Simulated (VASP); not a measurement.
# WTe2 monolayer: G0W0 gap of a sheet against vacuum, part 3 of 5

How does the G0W0 gap of a single sheet of WTe2 monolayer depend on the vacuum between its repeats?

VASP 6.6.1, plane waves and PAW; the level of theory is named at each step.

So far, gap on the k-mesh (eV): step 4 (empty bands, box 12 Å) 1.07.

### 5. G0W0, box 12 Å, bands in the sums 256

This step: G0W0 on PBE, no spin polarisation; plane waves and PAW (W_sv_GW, Te_GW) (VASP 6.6.1).

G0W0 keeps orbitals and screening fixed and shifts each of the lowest NBANDSGW levels once.

File INCAR:

```
SYSTEM = Te2W
PREC = Accurate
ENCUT = 340
ISMEAR = 0
SIGMA = 0.01
LREAL = .FALSE.
GGA = PE
NBANDS = 256
LASPH = .TRUE.
ALGO = EVGW0
NELMGW = 1
ENCUTGW = 90
NOMEGA = 48
PRECFOCK = Fast
NBANDSGW = 24
LWAVE = .FALSE.
LCHARG = .FALSE.
```

File POSCAR:

```
Te2W
1.0
    3.5500000000      0.0000000000      0.0000000000
   -1.7750000000      3.0743901834      0.0000000000
    0.0000000000      0.0000000000     12.0000000000
W Te
1 2
Direct
    0.3333333333      0.6666666667      0.5000000000
    0.6666666667      0.3333333333      0.6509544716
    0.6666666667      0.3333333333      0.3490455284
```

File KPOINTS:

```
Automatic mesh
0
Gamma
9 9 1
0 0 0
```

PAW data sets: W_sv_GW and Te_GW (PBE family, release 64).

Command:

```console
$ mpirun -np 8 vasp_std
```

What it wrote:

```text
[banner, memory and clock lines left out]
running    8 mpi-ranks, on    1 nodes
 distrk:  each k-point on    8 cores,    1 groups
 distr:  one band on    1 cores,    8 groups

 POSCAR found type information on POSCAR W Te
 POSCAR found :  2 types and       3 ions
 [... a notice as in an earlier step ...]

|                                                                             |
|           W    W    AA    RRRRR   N    N  II  N    N   GGGG   !!!           |
|           W    W   A  A   R    R  NN   N  II  NN   N  G    G  !!!           |
|           W    W  A    A  R    R  N N  N  II  N N  N  G       !!!           |
|           W WW W  AAAAAA  RRRRR   N  N N  II  N  N N  G  GGG   !            |
|           WW  WW  A    A  R   R   N   NN  II  N   NN  G    G                |
|           W    W  A    A  R    R  N    N  II  N    N   GGGG   !!!           |
|                                                                             |
|     The default for ENCUTGWSOFT is different in this version of VASP.       |
|     please manually set ENCUTGWSOFT =90 in the INCAR file.                  |
|                                                                             |

 LDA part: xc-table for (Slater+PW92), standard interpolation
 found WAVECAR, reading the header
 POSCAR, INCAR and KPOINTS ok, starting setup
 FFT: planning ... GRIDC
 FFT: planning ... GRID_SOFT
 FFT: planning ... GRID
 reading WAVECAR
 the WAVECAR file was read successfully
 initial charge from wavefunction
 available memory per node:    136.91 GB, setting MAXMEM to    140191

 The Fermi energy was updated, please check that it is located mid-gap
 values below the HOMO (VB) or above the LUMO (CB) will cause erroneous energies
 E-fermi :   3.2302

 calculate exact exchange contribution
 the WAVEDER file was read successfully
|                                                                             |
|           W    W    AA    RRRRR   N    N  II  N    N   GGGG   !!!           |
|           W    W   A  A   R    R  NN   N  II  NN   N  G    G  !!!           |
|           W    W  A    A  R    R  N N  N  II  N N  N  G       !!!           |
|           W WW W  AAAAAA  RRRRR   N  N N  II  N  N N  G  GGG   !            |
|           WW  WW  A    A  R   R   N   NN  II  N   NN  G    G                |
|           W    W  A    A  R    R  N    N  II  N    N   GGGG   !!!           |
|                                                                             |
|     Automatic setting of frequency mesh for GW failed. Frequency mesh       |
|     properly not suitable for determining QP energies. Consider             |
|     increasing number of kpoints.                                           |
|                                                                             |

energies w=
    0.000    0.000    1.067    0.000    2.130    0.000    3.185    0.000
    4.229    0.000    5.259    0.000    6.272    0.000    7.268    0.000
    8.246    0.000    9.207    0.000   10.150    0.000   11.079    0.000
   11.993    0.000   12.896    0.000   13.791    0.000   14.679    0.000
   15.564    0.000   16.450    0.000   17.339    0.000   18.235    0.000
   19.143    0.000   20.067    0.000   21.012    0.000   21.982    0.000
   22.985    0.000   24.027    0.000   25.115    0.000   26.259    0.000
   27.469    0.000   28.757    0.000   30.138    0.000   31.630    0.000
   33.253    0.000   35.035    0.000   37.009    0.000   39.216    0.000
   41.711    0.000   44.563    0.000   47.868    0.000   51.752    0.000
   56.395    0.000   62.053    0.000   69.108    0.000   78.158    0.000
   90.184    0.000  106.927    0.000  131.793    0.000  172.470    0.000
 responsefunction array rank=     272
 LDA part: xc-table for (Slater+PW92), standard interpolation

 min. memory requirement per mpi rank    284.8 MB, per node   2278.8 MB

 allocating   6 responsefunctions rank=   272
 shmem allocating  48 responsefunctions rank=   272
 response function shared by NCSHMEM nodes    1
 Doing            6  frequencies on each core in blocks of           48
NQ=   1    0.0000    0.0000    0.0000,
|.........|.........|.........|.........|.........|.........|.........|.........
 performed        659000 updates of chi_q(r,r)
 total number of BLAS operations        370.35 Gflops
NQ=   2    0.1111   -0.0000    0.0000,
|.........|.........|.........|.........|.........|.........|.........|.........
 performed       1834000 updates of chi_q(r,r)
 total number of BLAS operations        981.74 Gflops
NQ=   3    0.2222    0.0000    0.0000,
|.........|.........|.........|.........|.........|.........|.........|.........
 performed       3009000 updates of chi_q(r,r)
 total number of BLAS operations       1602.77 Gflops
NQ=   4    0.3333   -0.0000    0.0000,
|.........|.........|.........|.........|.........|.........|.........|.........
 performed       4184000 updates of chi_q(r,r)
 total number of BLAS operations       2195.13 Gflops
NQ=   5    0.4444    0.0000    0.0000,
|.........|.........|.........|.........|.........|.........|.........|.........
 performed       5359000 updates of chi_q(r,r)
 total number of BLAS operations       2821.00 Gflops
NQ=   6    0.1111    0.1111    0.0000,
|.........|.........|.........|.........|.........|.........|.........|.........
 performed       6644000 updates of chi_q(r,r)
 total number of BLAS operations       3458.82 Gflops
NQ=   7    0.2222    0.1111    0.0000,
|.........|.........|.........|.........|.........|.........|.........|.........
 performed       8151000 updates of chi_q(r,r)
 total number of BLAS operations       4230.55 Gflops
NQ=   8    0.3333    0.1111    0.0000,
|.........|.........|.........|.........|.........|.........|.........|.........
 performed       9658000 updates of chi_q(r,r)
 total number of BLAS operations       5026.89 Gflops
NQ=   9    0.4444    0.1111    0.0000,
|.........|.........|.........|.........|.........|.........|.........|.........
 performed      10943000 updates of chi_q(r,r)
 total number of BLAS operations       5711.64 Gflops
NQ=  10    0.2222    0.2222    0.0000,
|.........|.........|.........|.........|.........|.........|.........|.........
 performed      12228000 updates of chi_q(r,r)
 total number of BLAS operations       6349.46 Gflops
NQ=  11    0.3333    0.2222    0.0000,
|.........|.........|.........|.........|.........|.........|.........|.........
 performed      13735000 updates of chi_q(r,r)
 total number of BLAS operations       7115.11 Gflops
NQ=  12    0.3333    0.3333    0.0000,
|.........|.........|.........|.........|.........|.........|.........|.........
 performed      14529000 updates of chi_q(r,r)
 total number of BLAS operations       7568.16 Gflops
 resolving degeneracies of screened two electron integrals

 calculate QP shifts <psi_nk| G(iteration)W_0 |psi_nk>: iteration 1
 entering main loop
```

It took 3.4 min on 8 MPI ranks of Intel Xeon Platinum 8559C (Emerald Rapids), shared host; peak memory 2.7 GiB; 27 min of CPU time.

OUTCAR, selected parts (step 5):

```text
   k-points           NKPTS =     12   k-points in BZ     NKDIM =     81   number of bands    NBANDS=    256

   NELECT =      26.0000    total number of electrons

 E-fermi :   3.2302

 QP shifts <psi_nk| G(iteration)W_0 |psi_nk>: iteration 1
 for sc-GW calculations column KS-energies equals QP-energies in previous step
 and V_xc(KS)=  KS-energies - (<T + V_ion + V_H > + <T+V_H+V_ion>^1  + <V_x>^1)
 k-point   1 :       0.0000    0.0000    0.0000
  band No.  KS-energies  QP-energies   sigma(KS)   V_xc(KS)     V^pw_x(r,r')   Z            occupation Imag(sigma)
    ...
     10       0.8690       0.5683     -14.1042     -13.7089     -15.6743       0.7606       2.0000       0.3834
     11       1.7808       1.5891     -14.6265     -14.3765     -15.5038       0.7670       2.0000       0.2457
     12       1.7808       1.5891     -14.6265     -14.3765     -15.5038       0.7670       2.0000       0.2457
     13       2.1666       1.9190     -13.5641     -13.2404     -14.2170       0.7650       2.0000       0.2293
     14       5.7570       6.3116     -11.7031     -12.4116      -8.3174       0.7826       0.0000      -0.3724
     15       5.7570       6.3116     -11.7031     -12.4116      -8.3174       0.7826       0.0000      -0.3724
     16       6.0306       6.5906     -11.9173     -12.6351      -8.2805       0.7802       0.0000      -0.4577
     17       6.0306       6.5906     -11.9173     -12.6351      -8.2805       0.7802       0.0000      -0.4577
    ...

 k-point   2 :       0.1111   -0.0000    0.0000
  band No.  KS-energies  QP-energies   sigma(KS)   V_xc(KS)     V^pw_x(r,r')   Z            occupation Imag(sigma)
    ...
     10       1.0137       0.7135     -14.0450     -13.6507     -15.5245       0.7614       2.0000       0.3639
     11       1.5338       1.3034     -14.3992     -14.0987     -15.4170       0.7670       2.0000       0.2695
     12       1.7774       1.3906     -12.9715     -12.4737     -13.9821       0.7770       2.0000       0.2554
     13       2.1427       1.9123     -13.7369     -13.4350     -14.3915       0.7633       2.0000       0.2290
     14       5.1489       5.6404     -11.0576     -11.6837      -7.7365       0.7850       0.0000      -0.3742
     15       5.2379       5.8239     -11.9720     -12.7220      -8.6732       0.7813       0.0000      -0.3381
     16       5.6953       6.2327     -12.0100     -12.6991      -8.4899       0.7798       0.0000      -0.4238
     17       5.9551       6.5528     -11.9813     -12.7477      -8.4542       0.7799       0.0000      -0.4022
    ...

[... 7 parts as in an earlier step ...]

[... 8 further parts left out ...]
```

This step gave:

```yaml
quasiparticle_gap_on_the_mesh: 1.719 eV
smallest_direct_quasiparticle_gap_on_the_mesh: 1.719 eV
gap_of_the_starting_orbitals_on_the_mesh: 1.073 eV
```

GW takes the gap from 1.073 to 1.719 eV. The sheet keeps a typed, unrelaxed lattice constant, and the Coulomb interaction between its repeats isn't cut. Spin-orbit coupling is left out. The value holds for 256 bands, ENCUTGW = 90 eV and this mesh, and isn't shown to be converged in them. VASP warns that the automatic setting of its frequency mesh failed and advises more k points, so the value is in doubt.

### 6. Ground state with more vacuum, box 13.5 Å, height 13.5

This step: PBE, no spin polarisation; plane waves and PAW (W_sv_GW, Te_GW) (VASP 6.6.1).

The cell is made 13.5 Å high around the same sheet, and the chain is run again; the band count grows with the volume, so that the sums reach the same energy.

File INCAR:

```
SYSTEM = Te2W
PREC = Accurate
ENCUT = 340
EDIFF = 1E-08
NELM = 100
ISMEAR = 0
SIGMA = 0.01
LREAL = .FALSE.
ALGO = Normal
GGA = PE
NBANDS = 19
LASPH = .TRUE.
LORBIT = 11
LWAVE = .TRUE.
LCHARG = .FALSE.
KPAR = 8
```

File POSCAR:

```
Te2W
1.0
    3.5500000000      0.0000000000      0.0000000000
   -1.7750000000      3.0743901834      0.0000000000
    0.0000000000      0.0000000000     13.5000000000
W Te
1 2
Direct
    0.3333333333      0.6666666667      0.5000000000
    0.6666666667      0.3333333333      0.6341817525
    0.6666666667      0.3333333333      0.3658182475
```

KPOINTS is that of step 5.

Command:

```console
$ mpirun -np 8 vasp_std
```

What it wrote:

```text
[... set-up lines as in an earlier step ...]
 entering main loop
       N       E                     dE             d eps       ncg     rms          rms(c)
DAV:   1     0.174944878924E+03    0.17494E+03   -0.10910E+04   600   0.816E+02
DAV:   2    -0.104634440135E+02   -0.18541E+03   -0.18241E+03   693   0.245E+02
DAV:   3    -0.231156884626E+02   -0.12652E+02   -0.12565E+02   687   0.650E+01
DAV:   4    -0.233319475736E+02   -0.21626E+00   -0.21440E+00   640   0.891E+00
DAV:   5    -0.233382483652E+02   -0.63008E-02   -0.62920E-02   640   0.159E+00    0.721E+01
DAV:   6    -0.219399742473E+02    0.13983E+01   -0.12702E+01   513   0.148E+01    0.673E+01
DAV:   7    -0.233235834812E+02   -0.13836E+01   -0.19510E+01   553   0.174E+01    0.280E+01
DAV:   8    -0.214806216513E+02    0.18430E+01   -0.79293E+00   534   0.115E+01    0.803E-01
DAV:   9    -0.215170162841E+02   -0.36395E-01   -0.40590E-01   599   0.300E+00    0.308E+00
DAV:  10    -0.215170019405E+02    0.14344E-04   -0.50242E-03   720   0.393E-01    0.278E+00
DAV:  11    -0.215137168588E+02    0.32851E-02   -0.87838E-03   505   0.531E-01    0.322E-01
DAV:  12    -0.215120494340E+02    0.16674E-02   -0.44904E-03   671   0.329E-01    0.162E-01
DAV:  13    -0.215116670868E+02    0.38235E-03   -0.48458E-04   589   0.110E-01    0.212E-01
DAV:  14    -0.215116106554E+02    0.56431E-04   -0.69804E-04   590   0.103E-01    0.546E-01
DAV:  15    -0.215116534163E+02   -0.42761E-04   -0.14370E-03   544   0.174E-01    0.238E-01
DAV:  16    -0.215118002539E+02   -0.14684E-03   -0.15575E-04   549   0.751E-02    0.293E-01
DAV:  17    -0.215118125247E+02   -0.12271E-04   -0.28043E-05   639   0.312E-02    0.247E-01
DAV:  18    -0.215118047270E+02    0.77978E-05   -0.11194E-04   549   0.524E-02    0.744E-02
DAV:  19    -0.215118074139E+02   -0.26869E-05   -0.54173E-06   610   0.125E-02    0.153E-02
DAV:  20    -0.215118102441E+02   -0.28302E-05   -0.95331E-07   652   0.508E-03    0.186E-03
DAV:  21    -0.215118112534E+02   -0.10093E-05   -0.47969E-07   609   0.333E-03    0.466E-03
DAV:  22    -0.215118115179E+02   -0.26457E-06   -0.74130E-08   584   0.133E-03    0.151E-04
DAV:  23    -0.215118115228E+02   -0.48635E-08   -0.29612E-09   455   0.324E-04
   1 F= -.21511812E+02 E0= -.21511812E+02  d E =-.129966-130
 writing wavefunctions
```

It took 11 s on 8 MPI ranks; peak memory 1.9 GiB; 84 s of CPU time.

From OUTCAR (step 6):

```text
   ENCUT  =  340.0 eV  24.99 Ry    5.00 a.u.   5.34  5.34 20.30*2*pi/ulx,y,z

   NELECT =      26.0000    total number of electrons

 E-fermi :   2.0431

 k-point     1 :       0.0000    0.0000    0.0000
  band No.  band energies     occupation
    ...
      9       0.0471      2.00000
     10       0.0471      2.00000
     11       0.9589      2.00000
     12       0.9589      2.00000
     13       1.3495      2.00000
     14       4.9350      0.00000
     15       4.9350      0.00000
     16       5.2086      0.00000
     17       5.2086      0.00000
     18       5.5691      0.00000
    ...

  Total       -0.4285924     -0.4285924     -0.3751350      0.0000000      0.0000000      0.0000000
  in kB       -4.6605152     -4.6605152     -4.0792190      0.0000000      0.0000000      0.0000000
  external PRESSURE =      -4.4667498 kB  Pullay stress =       0.0000000 kB

 POSITION                                       TOTAL-FORCE (eV/Angst)
 -----------------------------------------------------------------------------------
     -0.00000      2.04959      6.75000         0.000000      0.000000      0.000000
      1.77500      1.02480      8.56145        -0.000000      0.000000      0.065712
      1.77500      1.02480      4.93855        -0.000000      0.000000     -0.065712
 -----------------------------------------------------------------------------------
    total drift:                                0.000001     -0.000001     -0.000000

  FREE ENERGIE OF THE ION-ELECTRON SYSTEM (eV)
  ---------------------------------------------------
  free  energy   TOTEN  =       -21.5118115228 eV

  energy  without entropy=      -21.5118115228  energy(sigma->0) =      -21.51181152

[... 2 parts as in an earlier step ...]

[... 14 further parts left out ...]
```

Numbers from this step:

```yaml
fermi_energy: 2.043 eV
```

### 7. Empty bands, box 13.5 Å, height 13.5

The empty bands are made again, for the run that follows.

File INCAR:

```
SYSTEM = Te2W
PREC = Accurate
ENCUT = 340
ISMEAR = 0
SIGMA = 0.01
LREAL = .FALSE.
GGA = PE
NBANDS = 288
LASPH = .TRUE.
ALGO = Exact
NELM = 1
LWAVE = .TRUE.
LCHARG = .FALSE.
LOPTICS = .TRUE.
NEDOS = 1000
CSHIFT = 0.1
```

POSCAR is that of step 6.

KPOINTS is that of step 6.

Command:

```console
$ mpirun -np 8 vasp_std
```

What it wrote:

```text
[banner, memory and clock lines left out]
running    8 mpi-ranks, on    1 nodes
[...]
[... a notice as in an earlier step ...]

 LDA part: xc-table for (Slater+PW92), standard interpolation
 found WAVECAR, reading the header
  number of bands has changed, file:    19 present:   288
  trying to continue reading WAVECAR, but it might fail
 POSCAR, INCAR and KPOINTS ok, starting setup
[...]
reading WAVECAR
 random initialization beyond band           19
 the WAVECAR file was read successfully
 initial charge from wavefunction
 entering main loop
       N       E                     dE             d eps       ncg     rms          rms(c)
DIA:   1    -0.215118115275E+02   -0.21512E+02    0.00000E+00     0   0.000E+00
   1 F= -.21511812E+02 E0= -.21511812E+02  d E =-.166168E-27
 writing wavefunctions
 optical routines
 imaginary and real dielectric function
 recalculating local potential from charge density
 direction            1
 direction            2
 direction            3
```

Run time: 28 s. Hardware: 8 MPI ranks; peak memory 2.4 GiB.

From OUTCAR (step 7):

```text
  Total       -0.4288161     -0.4288161     -0.3756135      0.0000000      0.0000000      0.0000000
  in kB       -4.6629476     -4.6629476     -4.0844221      0.0000000      0.0000000      0.0000000
  external PRESSURE =      -4.4701058 kB  Pullay stress =       0.0000000 kB

 POSITION                                       TOTAL-FORCE (eV/Angst)
 -----------------------------------------------------------------------------------
     -0.00000      2.04959      6.75000        -0.000000      0.000000      0.000000
      1.77500      1.02480      8.56145         0.000000     -0.000000      0.065723
      1.77500      1.02480      4.93855         0.000000     -0.000000     -0.065723
 -----------------------------------------------------------------------------------
    total drift:                                0.000001     -0.000001     -0.000000

  FREE ENERGIE OF THE ION-ELECTRON SYSTEM (eV)
  ---------------------------------------------------
  free  energy   TOTEN  =       -21.5118115275 eV

  energy  without entropy=      -21.5118115275  energy(sigma->0) =      -21.51181153

[... 1 part as in an earlier step ...]

[... 2 further parts left out ...]
[key lines of the parts left out:]
E-fermi :   1.9463
```

WAVECAR now holds 288 bands for 26 electrons.

### Going back to the frequency grid

Before these numbers are used, one warning in the log of the run of step 5 needs an answer:

```text
 -----------------------------------------------------------------------------
|                                                                             |
|           W    W    AA    RRRRR   N    N  II  N    N   GGGG   !!!           |
|           W    W   A  A   R    R  NN   N  II  NN   N  G    G  !!!           |
|           W    W  A    A  R    R  N N  N  II  N N  N  G       !!!           |
|           W WW W  AAAAAA  RRRRR   N  N N  II  N  N N  G  GGG   !            |
|           WW  WW  A    A  R   R   N   NN  II  N   NN  G    G                |
|           W    W  A    A  R    R  N    N  II  N    N   GGGG   !!!           |
|                                                                             |
|     Automatic setting of frequency mesh for GW failed. Frequency mesh       |
|     properly not suitable for determining QP energies. Consider             |
|     increasing number of kpoints.                                           |
|                                                                             |
 -----------------------------------------------------------------------------
```

NOMEGA = 48 has to cover frequencies up to 172 eV, and near 10 eV its points are 0.94 eV apart. Its first step, 1.07 eV, is too large beside a starting gap of 1.07 eV. The warning suggests more k points, but the grid itself can be refined on the same mesh. Unless CSHIFT is set, fewer frequencies also mean a wider broadening of the response, and a wide broadening shifts the quasiparticle levels.

The cure is more frequencies, with the end of the grid's dense part (OMEGAMAX) set by hand. CSHIFT is fixed as well, or the broadening would change with every grid. After a fresh ground state and empty bands, the GW step runs with these changes:

```diff
-NOMEGA = 48
+NOMEGA = 384
+MAXMEM = 1400
+OMEGAMAX = 30
+CSHIFT = 0.2
```

MAXMEM only caps each rank's memory. The series that tests it:

| run | NOMEGA | OMEGAMAX (eV) | CSHIFT (eV) | spacing near 10 eV (eV) | grid warning | gap (eV) | wall time |
| --- | --- | --- | --- | --- | --- | --- | --- |
| first run | 48 | default | default | 0.94 | yes | 1.719 | 3.4 min |
| the same again | 48 | default | default | 0.94 | yes | 1.719 | 3.7 min |
| test | 192 | 30 | 0.4 | 0.29 | no | 1.542 | 4.1 min |
| test | 192 | 30 | 0.2 | 0.29 | no | 1.532 | 5.1 min |
| rerun | 384 | 30 | 0.2 | 0.15 | no | 1.529 | 5.1 min |

Doubling the grid from 192 to 384 points moves the gap by 3 meV, and the warning is gone. Halving the broadening from 0.4 to 0.2 eV moves it by 10 meV. So the frequency integration is now good to about 0.02 eV. The first run was on 8 MPI ranks of Intel Xeon Platinum 8559C (Emerald Rapids), shared host. The new runs used another build of VASP 6.6.1, on 8 MPI ranks of AMD EPYC (Zen 4) in a virtual machine, shared host.

The quasiparticle gap on this mesh is 1.53 eV, not 1.72 eV: the first grid put it 0.19 eV (12 %) too high. The GW correction to the starting gap is +0.46 eV in place of +0.65 eV. Anything else that rests on VASP's first quasiparticle levels still carries the first grid's error. The reruns keep the bands, response cutoff and k mesh of the first, so they say nothing about convergence in those.

[end of part 3 of 5]

[Lines on the potential files, build, host, timing and source positions are cut from VASP's logs without a mark.]

[Logs are printed without paths, hosts, clocks, repeated set-up lines and the standing remarks that a program may print on its own settings, such as how far it seeks lower states.]

[Hosts, paths, dates, database ids (printed as entryN), source tags and the programs' standing remarks are cut or masked in the printed files.]

[Pressures printed for these runs are not shown converged in the cutoff: they can be off by several GPa and have the wrong sign.]

[In band tables of VASP the shares of atoms and orbitals are scaled to a sum of 1 inside the atoms' spheres.]
